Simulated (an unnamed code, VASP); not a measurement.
Co: VASP beside the unnamed code

INCAR

```
SYSTEM = Co
PREC = Accurate ; ENCUT = 600
EDIFF = 1E-7 ; ISMEAR = -1
SIGMA = 0.1 ; LREAL = .False.
LASPH = .True. ; NELM = 60
ALGO = Normal ; ISIF = 3
LWAVE = .False. ; LCHARG = .False.
GGA = RP ; IBRION = 2
NSW = 80 ; EDIFFG = -0.01
```

File KPOINTS:

```
regular mesh
0
Gamma
  14 14 4
  0 0 0
```

The input POSCAR:

```
Co
1.0
    2.5018845205      0.0000000000      0.0000000000
   -1.2509422603      2.1666955521      0.0000000000
    0.0000000000      0.0000000000      8.1711548441
Co
4
Direct
    0.0000000000      0.0000000000      0.0000000000
    0.0000000000      0.0000000000      0.5000000000
    0.3333333333      0.6666666667      0.2500000000
    0.6666666667      0.3333333333      0.7500000000
```

Input for the unnamed code:

```yaml
crystal:
  lattice:
    - [2.5018845205, 0.0, 0.0]
    - [-1.2509422603, 2.1666955521, 0.0]
    - [0.0, 0.0, 8.1711548441]
  atoms:
    - { symbol: Co, position: [0.0, 0.0, 0.0] }
    - { symbol: Co, position: [0.0, 0.0, 0.5] }
    - { symbol: Co, position: [0.3333333333, 0.6666666667, 0.25] }
    - { symbol: Co, position: [0.6666666667, 0.3333333333, 0.75] }
hamiltonian:
  xc: rpbe
  pseudopotentials:
    kind: paw
    paw:
      Co: "pseudopotentials/Co.paw"
basis:
  ecutwfc: 420
  fft_grid_basis: typed
kpoints:
  mp_grid: { grid: [14, 14, 4], shift: [0, 0, 0] }
magnetization:
  spin_polarized: false
scf:
  occupations: { method: fermi_dirac, width: 0.1 }
relax:
  max_steps: 60
  f_tol: 0.01
  cell: {}
```

Alike in both runs: task relaxation of cell and atoms; functional RPBE; k mesh 14 × 14 × 4; occupations fermi-dirac, width 0.1 eV; no spin polarisation.

```csv
,VASP,unnamed code
version,VASP 6.6.1,unnamed code
potentials or method,"VASP PAW PBE potentials, release 64 (Co), cutoff 600 eV","plane waves (420 eV) with PAW, scalar-relativistic"
valence electrons in the cell,36,68
```

The unnamed code gave:

| Quantity | Value |
| --- | --- |
| relaxed volume (Å³/atom) | 10.60 |
| relaxed length of the cell vector where the two differ most in proportion (Å) | 2.469 |

What did VASP give for the same quantities?

Relaxed volume (Å³/atom): 10.58; relaxed length of the cell vector where the two differ most in proportion (Å): 2.466.

VASP's potentials were made for PBE, not for RPBE. VASP's potentials hold 36 valence electrons a cell and the unnamed code's 68, so a difference there can come from the potentials and not from the codes.

Noted on VASP's run: too few bands were computed for a metal, which may touch its energy and stress.

Run times:

- unnamed code: 7 s of wall time on 2 threads of an Intel Xeon 6975P-C (Granite Rapids).

Each run was timed once on a shared host, so it is rough. The unnamed code's time covers its whole relaxation, of 5 steps. The unnamed code was a development build.

A second look at the settings:

The output of the VASP run above holds a warning:

```
Your highest band is occupied at some k-points! Unless you are
performing a calculation for an insulator or semiconductor, without
unoccupied bands, you have included TOO FEW BANDS!! Please increase
the parameter NBANDS in file INCAR to ensure that the highest band
is unoccupied at all k-points. It is always recommended to include
a few unoccupied bands to accelerate the convergence of
molecular-dynamics runs (even for insulators or semiconductors),
since the presence of unoccupied bands improves wavefunction
prediction and helps to suppress 'band-crossings'.
```

With 22 bands the highest one wasn't always empty. A run without an empty band can't tell whether further states should be occupied, and if they should, its results are off.

So the calculation was run again with this line in the INCAR, and nothing else changed:

```
NBANDS = 31
```

The warning no longer appears.

|  | first run | second run |
| --- | --- | --- |
| relaxed volume per atom (Å³) | 10.58 | 10.57 |
| relaxed length of the first cell vector (Å) | 2.466 | 2.466 |

Here the values hardly move, which could only be known by checking.

Both runs used VASP 6.6.1, the later one in a build with local bug fixes.
